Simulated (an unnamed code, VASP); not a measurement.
# SiC in two plane-wave programs

Wanted: the spread between two codes on one cell, functional and k mesh. The structure shown is the end of the unnamed-code relaxation below. Other levels of theory on this material are compared in a session of their own.

Main program and level: unnamed code; plane waves, with VASP 6.6.1 beside it; PBE.

### 1. Set-up

The cell holds 2 atoms: 1 Si and 1 C. Its edges and angles: a = 3.097 Å, b = 3.097 Å, c = 23.800 Å, α = 90.0°, β = 90.0°, γ = 120.0°. Vacuum lies along c. The height across the vacuum is the one that the program set for its solve, not the one typed.

### 2. The unnamed code: relaxation, PBE

The unnamed code runs on its PAW soft_1 files.

This run makes the geometry at which the two programs are then compared.

Input file input.yaml:

```yaml
crystal:
  lattice:
    - [3.09, 0.0, 0.0]
    - [-1.545, 2.67602, 0.0]
    - [0.0, 0.0, 20.0]
  atoms:
    - { symbol: Si, position: [0.333333, 0.666667, 0.5] }
    - { symbol: C, position: [0.666667, 0.333333, 0.5] }
  periodic: [true, true, false]
kpoints:
  mp_grid: { grid: [9, 9, 1] }
hamiltonian:
  xc: pbe
  pseudopotentials: { kind: paw, paw: { folder: soft_1 } }
scf:
  occupations: { method: gaussian, width: 0.02 }
output:
  forces: true
  stress: true
  eigenvalues: true
  write_density: true
  write_potential: true
  elf: true
  volumetric_format: npy
relax:
  adjacent_minimum: "off"
  f_tol: 0.005
  max_steps: 80
  cell: { stress_2d_tol: 0.02 }
```

Started as:

```sh
$ dft run input.yaml --threads 4 --pin off --max-ram 16384MiB --backend cpu --events-out ev --progress --plain --runs-dir out
```

Some long numbers in the logs are rounded to 6 decimals here.

Log:

```text
Warning: crystal.periodic: the lattice vector that does not repeat stood 0.000° off the slab's normal, 20.000 Å along it as the deck builds it. The run solves the slab on a vector along the normal, 23.800 Å long, with every atom where it was (on the deck's vector they left 20.00 Å outside them, and the widest stretch free of ions among them is 0.00 Å). A fractional position that the run reports is one of the run's ce [...]
Warning: the atoms were moved onto the symmetric positions of the space group found under crystal.symmetry.tolerance 1.0e-5 (fractional; no operation is sought that the atoms, as they stand in a round, miss by more than twice it, and no atom is moved by as much as it), and the run uses the moved positions. Before a round's move an operation carried an atom to 3.09e-6 Å from where it should land, the largest such dist [...]
[...]
SCF iter   8: F=-886.156455 eV  HF=-886.156455 eV  |F-HF|=6.38e-10  |Δ(HF+E_count)|=   1.16e-8  Δρ=1.02e-6  dr2=1.42e-9  ethr=2.33e-10  ⟨swp⟩=8.2  Hψ=647  notcnv=0
SCF iter   9: F=-886.156455 eV  HF=-886.156455 eV  |F-HF|=2.27e-13  |Δ(HF+E_count)|=  4.18e-10  Δρ=5.46e-8  dr2=5.73e-12  ethr=1.77e-11  ⟨swp⟩=7.1  Hψ=593  notcnv=0
SCF 1 converged in 9 iterations: F = -886.156455 eV  dr2 = 5.73e-12
  greatest PAW one-centre occupation: 0.654 electrons in one spin orbital (limit 2), on the C atom at site 1 (counted from 0), in its partial waves of l = 0
relax step   1: F+E_penalty+E_count = -886.15645492 eV  Δ(F+E_penalty+E_count) = +0.000e0 eV  max|allowed force component| = 2.776e-16 eV/Å  Δτ_max = 0.0000 Å  P = +0.507 N/m  Ω = 196.800 Å³  fix = [c, alpha, beta]  reactions: c +0.000 N/m  (9 SCF iters, dr2 threshold 1.00e-7 eV, accepted)
[...]
relax step   2: F+E_penalty+E_count = -886.15682171 eV  Δ(F+E_penalty+E_count) = -3.668e-4 eV  max|allowed force component| = 1.629e-16 eV/Å  Δτ_max = 0.0000 Å  P = +0.265 N/m  Ω = 197.200 Å³  energy of the carried Pulay correction = -3.728e-5 eV  fix = [c, alpha, beta]  reactions: c +0.000 N/m  (5 SCF iters, dr2 threshold 2.00e-7 eV, accepted)
[...]
relax step   3: F+E_penalty+E_count = -886.15693404 eV  Δ(F+E_penalty+E_count) = -1.123e-4 eV  max|allowed force component| = 1.203e-16 eV/Å  Δτ_max = 0.0000 Å  P = +0.002 N/m  Ω = 197.638 Å³  energy of the carried Pulay correction = -7.810e-5 eV  fix = [c, alpha, beta]  reactions: c +0.000 N/m  (5 SCF iters, dr2 threshold 1.75e-7 eV, accepted)
[...]
relax step   4: F+E_penalty+E_count = -886.15701349 eV  Δ(F+E_penalty+E_count) = -7.946e-5 eV  max|allowed force component| = 1.203e-16 eV/Å  Δτ_max = 0.0000 Å  P = +0.004 N/m  Ω = 197.638 Å³  fix = [c, alpha, beta]  reactions: c +0.000 N/m  stress off target by 3.92e-3 N/m on what of the cell is left free  SCF on the basis re-selected at this cell (its energy is not comparable with the rows above)  (6 SCF iters)
basis re-selected at this cell: Δ(F+E_penalty+E_count) = -7.946e-5 eV, ΔP = +0.002 N/m vs the last step (what re-selecting the basis moved, of the pressure what is left beyond the Pulay correction that the steps carried, after the strain that the cell walked since its last selection, with what the two solves' SCF thresholds leave and, on support functions, any second-order correction that the steps lacked; it is no m [...]
SCF converged after 6 iterations
Free energy (F): -886.157013 eV
Harris-Foulkes:  -886.157013 eV  (|F-HF|=2.55e-11)
Internal energy: -886.157013 eV  (E = F + TS)
E sigma→0 (E₀):  -886.157013 eV
Fermi energy:    -3.750755 eV
--- Per-component energies (eV) ---
  E_band       = -85.104245
  E_kinetic    = 129.091774
  E_local      = -3839.387159  (includes V_loc(G=0)·N_el)
  E_nonlocal   = 45.948929
  E_hartree    = 1847.137257
  E_xc         = -103.595091
  E_vxc        = -105.742993  (∫ρ·V_xc dr)
  E_paw        = -611.572779  (= ΣΔE_a)
  E_vpaw       = -9.289373  (= ΣTr[D̂ρ^β])
  E_aug_tail   = 0.000051  (compensation charges beyond the density's cutoff)
  E_ewald      = 1646.220004
  E_smearing   = -0.000000  (= −TS)
  E_closure    = 0.000000  (closes the sum)
  Σ components = -886.157013   (vs F -886.157013, Δ=0.00e0)
--- Forces (eV/Å), atoms counted from 1 ---
  atom   1  Si    -0.00000000    -0.00000000     0.00000000
  atom   2  C     -0.00000000     0.00000000     0.00000000
  max |Σ_I F_I| component: 1.11e-16 eV/Å
--- 2D stress c σ (N/m, compression-positive) ---
        0.003918       0.000000       0.000000
        0.000000       0.003918      -0.000000
        0.000000      -0.000000       0.000000
  P = ½ c Tr σ = 0.0039 N/m
--- Band table (eV; the first three rows and the last of 12) ---
  k-point 0: bands = ["-18.7158", "-8.7921", "-6.3601", "-6.3601", "-1.9670 (-1.9670°)", "-0.3207 (-0.3302°)", "0.2383", "0.7593"]
  k-point 1: bands = ["-18.5135", "-8.5797", "-7.2100", "-6.5929", "-1.6481 (-1.6481°)", "-0.0906 (-0.0986°)", "0.5090", "0.9905"]
  k-point 2: bands = ["-17.9197", "-9.0379", "-7.9561", "-7.1002", "-1.0153", "0.4331 (0.4313°)", "0.6946", "1.4356"]
  k-point 11: bands = ["-15.1782", "-12.2986", "-10.6860", "-5.0295", "-2.4720", "1.8869", "2.1938", "3.7757"]
  ° read free of the cell's end (the report's vacuum.weakly_bound_levels)
--- Relaxed structure (3 steps of the walk, 3 accepted, 1 SCFs on fresh bases) ---
  F+E_penalty+E_count = -886.15701349 eV   max|allowed force component| = 1.203e-16 eV/Å   (the final SCF, on the basis selected at the relaxed cell)
  cell:  # Å, volume = 197.6383 Å³
    - [3.096577, 3.650213735964464e-19, 0]
    - [-1.548288, 2.681714, 0]
    - [0, 0, 23.8]
  atoms:
    - { symbol: Si, position: [0.333333, 0.666667, 0.420168] }
    - { symbol: C, position: [0.666667, 0.333333, 0.420168] }
```

Run time: 3.5 s. Hardware: 4 threads of Arm Neoverse V2, shared host; peak memory 0.44 GiB.

### 3. VASP: single point, PBE

The same cell, functional, mesh and smearing now go to VASP, with its own data sets.

Lines of VASP's logs that name or quote its potential files are left out.

Input file INCAR:

```
SYSTEM = SiC
PREC = Accurate
ENCUT = 520
EDIFF = 1E-06
NELM = 120
ISMEAR = 0
SIGMA = 0.02
LREAL = .FALSE.
ALGO = Normal
GGA = PE
NBANDS = 10
LORBIT = 11
LWAVE = .FALSE.
LCHARG = .FALSE.
ISIF = 2
LDIPOL = .TRUE.
IDIPOL = 3
DIPOL = 0.5 0.5 0.42
LVHAR = .TRUE.
LASPH = .TRUE.
GGA_COMPAT = .FALSE.
EFERMI = MIDGAP
NELMDL = -8
KPAR = 2
```

Input file POSCAR:

```
SiC
1.0
    3.0965765078      0.0000000000      0.0000000000
   -1.5482882539      2.6817139206      0.0000000000
    0.0000000000      0.0000000000     23.8000000000
Si C
1 1
Direct
    0.3333333333      0.6666666667      0.4201680672
    0.6666666667      0.3333333333      0.4201680672
```

Input file KPOINTS:

```
Automatic mesh
0
Gamma
9 9 1
0 0 0
```

The projector-augmented-wave data sets are Si and C (PBE family, release 64).

Started as:

```sh
$ mpirun -np 2 vasp_std
```

Log:

```text
[banner, memory and clock lines left out]
running    2 mpi-ranks, on    1 nodes
 distrk:  each k-point on    1 cores,    2 groups
 distr:  one band on    1 cores,    1 groups

 POSCAR found type information on POSCAR SiC
 POSCAR found :  2 types and       2 ions
 LDA part: xc-table for (Slater+PW92), standard interpolation
 POSCAR, INCAR and KPOINTS ok, starting setup
 FFT: planning ... GRIDC
 FFT: planning ... GRID_SOFT
 FFT: planning ... GRID
 WAVECAR not read
 entering main loop
       N       E                     dE             d eps       ncg     rms          rms(c)
DAV:   1     0.543191900221E+02    0.54319E+02   -0.26292E+03   240   0.527E+02
DAV:   2    -0.920940117877E+01   -0.63529E+02   -0.55296E+02   356   0.977E+01
DAV:   3    -0.167472862449E+02   -0.75379E+01   -0.75242E+01   358   0.454E+01
DAV:   4    -0.168955964198E+02   -0.14831E+00   -0.14829E+00   346   0.738E+00
DAV:   5    -0.168960629758E+02   -0.46656E-03   -0.46655E-03   370   0.475E-01
DAV:   6    -0.168960660819E+02   -0.31061E-05   -0.31060E-05   384   0.339E-02
DAV:   7    -0.168960660893E+02   -0.74858E-08   -0.74867E-08   376   0.169E-03
DAV:   8    -0.168960660895E+02   -0.11846E-09   -0.12611E-09   382   0.139E-04    0.971E+00
DAV:   9    -0.142138499657E+02    0.26822E+01   -0.12895E+01   298   0.153E+01    0.375E+00
DAV:  10    -0.141160881791E+02    0.97762E-01   -0.31187E-01   386   0.323E+00    0.196E+00
DAV:  11    -0.140622776523E+02    0.53811E-01   -0.76223E-02   394   0.153E+00    0.372E-01
DAV:  12    -0.140564180133E+02    0.58596E-02   -0.61170E-03   400   0.378E-01    0.185E-01
DAV:  13    -0.140517697460E+02    0.46483E-02   -0.41857E-03   358   0.258E-01    0.747E-02
DAV:  14    -0.140517612975E+02    0.84485E-05   -0.49086E-04   342   0.114E-01    0.420E-02
DAV:  15    -0.140520800093E+02   -0.31871E-03   -0.10152E-03   322   0.123E-01    0.281E-02
DAV:  16    -0.140523093653E+02   -0.22936E-03   -0.42756E-05   312   0.290E-02    0.234E-02
DAV:  17    -0.140530393153E+02   -0.72995E-03   -0.92101E-05   278   0.410E-02    0.167E-02
DAV:  18    -0.140531926602E+02   -0.15334E-03   -0.77365E-06   348   0.138E-02    0.913E-03
DAV:  19    -0.140536106101E+02   -0.41795E-03   -0.71145E-05   300   0.278E-02    0.710E-03
DAV:  20    -0.140536478558E+02   -0.37246E-04   -0.27890E-06   360   0.683E-03    0.299E-03
DAV:  21    -0.140536889639E+02   -0.41108E-04   -0.32256E-06   302   0.585E-03    0.307E-03
DAV:  22    -0.140536953288E+02   -0.63649E-05   -0.25472E-07   368   0.220E-03    0.191E-03
DAV:  23    -0.140536976620E+02   -0.23332E-05   -0.71655E-08   346   0.120E-03    0.142E-03
DAV:  24    -0.140536980580E+02   -0.39603E-06   -0.87485E-09   318   0.423E-04
   1 F= -.14053698E+02 E0= -.14053698E+02  d E =0.000000E+00
```

Hardware: 2 MPI ranks of Intel Xeon Platinum 8259CL at 2.50GHz (Skylake/Cascade Lake), shared host.

Parts of OUTCAR (step 3):

```text
ion  position               nearest neighbor table
   1  0.333  0.667  0.420-   2 1.79   2 1.79   2 1.79
   2  0.667  0.333  0.420-   1 1.79   1 1.79   1 1.79

  LATTYP: Found a hexagonal cell.
 ALAT       =     3.0965765078
 C/A-ratio  =     7.6859073044

 Subroutine GETGRP returns: Found 12 space group operations
 (whereof  6 operations were pure point group operations)

The static configuration has the point symmetry C_3v.
 The point group associated with its full space group is D_3h.

 Found     12 irreducible k-points:

   k-points           NKPTS =     12   k-points in BZ     NKDIM =     12   number of bands    NBANDS=     10

   dimension x,y,z NGX =    24 NGY =   24 NGZ =  180
   dimension x,y,z NGXF=    48 NGYF=   48 NGZF=  360

   ENCUT  =  520.0 eV  38.22 Ry    6.18 a.u.   5.76  5.76 44.25*2*pi/ulx,y,z

   NELECT =       8.0000    total number of electrons

 k-points in reciprocal lattice and weights: Automatic mesh
   0.00000000  0.00000000  0.00000000       0.012
   0.11111111  0.00000000  0.00000000       0.074
   0.22222222 -0.00000000  0.00000000       0.074
   0.33333333 -0.00000000  0.00000000       0.074
   0.44444444 -0.00000000  0.00000000       0.074
   0.11111111  0.11111111  0.00000000       0.074
   0.22222222  0.11111111  0.00000000       0.148
   0.33333333  0.11111111  0.00000000       0.148
   0.44444444  0.11111111  0.00000000       0.074
   0.22222222  0.22222222  0.00000000       0.074
   0.33333333  0.22222222  0.00000000       0.148
   0.33333333  0.33333333  0.00000000       0.025

 dipolmoment           0.000000      0.000000      0.000001 electrons x Angstroem

 average (electrostatic) potential at core
       1 -92.3691       2 -56.7679

 E-fermi :  -2.3690

 k-point     1 :       0.0000    0.0000    0.0000
  band No.  band energies     occupation
      1     -17.3251      2.00000
      2      -7.4065      2.00000
      3      -4.9771      2.00000
      4      -4.9771      2.00000
      5      -0.5798      0.00000
      6       1.0714      0.00000
      7       1.3947      0.00000
      8       1.9458      0.00000
      9       2.0163      0.00000
    ...

 k-point     2 :       0.1111    0.0000    0.0000
  band No.  band energies     occupation
      1     -17.1227      2.00000
      2      -7.1944      2.00000
      3      -5.8251      2.00000
      4      -5.2085      2.00000
      5      -0.2613      0.00000
      6       1.3016      0.00000
      7       1.6566      0.00000
      8       2.2137      0.00000
      9       2.2538      0.00000
    ...

 k-point     3 :       0.2222   -0.0000    0.0000
  band No.  band energies     occupation
      1     -16.5285      2.00000
      2      -7.6498      2.00000
      3      -6.5713      2.00000
      4      -5.7126      2.00000
      5       0.3707      0.00000
      6       1.8231      0.00000
      7       2.0763      0.00000
      8       2.4996      0.00000
      9       2.7778      0.00000
    ...

  Total       -0.0156897     -0.0156897     -0.0058068      0.0000000      0.0000000      0.0000000
  in kB       -0.1271901     -0.1271901     -0.0470731      0.0000000      0.0000000      0.0000000
  external PRESSURE =      -0.1004845 kB  Pullay stress =       0.0000000 kB

  energy-cutoff  :      520.00
  volume of cell :      197.64
      direct lattice vectors                 reciprocal lattice vectors
     3.096576508  0.000000000  0.000000000     0.322937282  0.186447927  0.000000000
    -1.548288254  2.681713921  0.000000000     0.000000000  0.372895853  0.000000000
     0.000000000  0.000000000 23.800000000     0.000000000  0.000000000  0.042016807

 POSITION                                       TOTAL-FORCE (eV/Angst)
 -----------------------------------------------------------------------------------
     -0.00000      1.78781     10.00000        -0.000000      0.000000     -0.000000
      1.54829      0.89390     10.00000         0.000000     -0.000000      0.000000
 -----------------------------------------------------------------------------------
    total drift:                                0.000000      0.000000     -0.000007

  FREE ENERGIE OF THE ION-ELECTRON SYSTEM (eV)
  ---------------------------------------------------
  free  energy   TOTEN  =       -14.0536980580 eV

  energy  without entropy=      -14.0536980580  energy(sigma->0) =      -14.05369806

 vacuum level on the upper side and lower side of the slab         1.387         1.387

 total charge
# of ion       s       p       d       tot
------------------------------------------
    1        0.738   0.978   0.000   1.716
    2        0.847   1.689   0.000   2.536
--------------------------------------------------
tot          1.585   2.667   0.000   4.252

[... 3 further parts left out ...]
```

The run ends at a pressure of -0.01 GPa.

### 4. Differences

Known differences besides the potentials themselves: the unnamed code cuts the interaction across the vacuum, VASP repeats the sheet with a dipole correction (LDIPOL); the unnamed code takes its cutoff from its data sets, VASP runs at 520 eV. Total energies have different zeros and are not compared.

The two programs side by side:

```
              quantity  unnamed  VASP  difference
gap on the k mesh (eV)   2.557  2.549      +0.008
```

A gap on the mesh is an upper bound, since the band edges may lie between its points. Where the cell holds vacuum, a pressure given here is an average over it and none of the material.

### 5. What came out

```
difference in gap on the k mesh (single point, PBE) : 0.0084 eV
```

**Reading.** The difference in gap on the k mesh is 0.0084 eV (single point, PBE), within the 0.08 eV picked in this series as the mark of a large difference. 7 further pairs of this series are not shown here. Such differences can come from data sets, numerical settings and the points named under the comparisons, not from the functional's error against experiment.

[Lines on the potential files, build, host, timing and source positions are cut from VASP's logs without a mark.]

[Logs are printed without paths, hosts, clocks, repeated set-up lines and the standing remarks that a program may print on its own settings, such as how far it seeks lower states.]

[Hosts, paths, dates, database ids (printed as entryN), source tags and the programs' standing remarks are cut or masked in the printed files.]

[VASP runs that did not converge can be left out without a line of their own.]
